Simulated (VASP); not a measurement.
Crystal: Mg.

```
Mg
1.0
     3.20930    0.00000    0.00000
    -1.60465    2.77934    0.00000
     0.00000    0.00000    5.21030
Mg
2
Direct
  0.33333 0.66667 0.25000
  0.66667 0.33333 0.75000
```

```yaml
Program: VASP 6.6.1
Task: relaxation of cell and atoms
Functional: LDA
Potentials_or_basis: VASP PAW LDA potentials, release 64 (Mg_sv)
Cutoff: 600 eV
k_mesh: 12 × 12 × 8
Occupations: gaussian, width 0.1 eV
Spin: no spin polarisation
```

At the start: pressure -2.8 GPa; volume 23.24 Å³/atom.

Question: How do energy, volume and symmetry change on relaxing?

Answer: Over 10 steps the energy falls by 19.1 meV/atom and the volume is 21.33 Å³/atom (-8.2 %); space group P6_3/mmc (No. 194, to 0.1 Å) before and after.

The path:
| step | energy change (eV) | largest force (eV/Å) | pressure (GPa) | volume (Å³) |
| --- | --- | --- | --- | --- |
| 1 | 0.0000 | 0.0000 | -2.84 | 46.47 |
| 2 | -0.0340 | 0.0000 | -0.97 | 43.76 |
| 3 | -0.0378 | 0.0000 | -0.01 | 42.65 |
| 4 | -0.0378 | 0.0000 | 0.06 | 42.57 |
| 5 | -0.0381 | 0.0000 | 0.11 | 42.59 |
| 6 | -0.0382 | 0.0000 | 0.13 | 42.61 |
| 7 | -0.0383 | 0.0000 | 0.04 | 42.60 |
| 8 | -0.0383 | 0.0000 | 0.06 | 42.60 |
| 9 | -0.0383 | 0.0000 | -0.02 | 42.67 |
| 10 | -0.0383 | 0.0000 | 0.00 | 42.65 |

Final structure:
```
CELL_PARAMETERS angstrom
3.13769 0.00000 0.00000
-1.56884 2.71732 0.00000
0.00000 0.00000 5.00241
ATOMIC_POSITIONS crystal
Mg 0.33333 0.66667 0.25000
Mg 0.66667 0.33333 0.75000
```

Caveat: the cutoff is under 1.25 times the usual one of these potentials, so pressure, stress and relaxed cells hold a basis-set (Pulay) error.

A closer look at the VASP input:

There is a fault in the input of the VASP run above. ENCUT = 600 eV leaves little margin over the default cutoff (ENMAX) of the Mg_sv potential. An incomplete basis shows most in the stress, where it acts as a false pressure (Pulay stress), and so also in a relaxed cell. The usual choice for stresses is about 1.3 times the largest ENMAX.

So the calculation was run again with this line in the INCAR, all else as before:

```
ENCUT = 650
```

|  | first run | second run |
| --- | --- | --- |
| relaxed volume per atom (Å³) | 21.33 | 21.22 |
| relaxed length of the first cell vector (Å) | 3.138 | 3.132 |
| relaxed length of the third cell vector (Å) | 5.002 | 4.997 |

Here the values hardly move, which could only be known by checking.

Both runs used VASP 6.6.1, the later one in a build with local bug fixes that don't change this comparison. The second took 224 s on one core of an Intel Xeon 6975P-C, on a shared host.

The run was started with:

```sh
cat potpaw_LDA.64/Mg_sv/POTCAR > POTCAR
mpirun -np 1 vasp_std > vasp.out
```
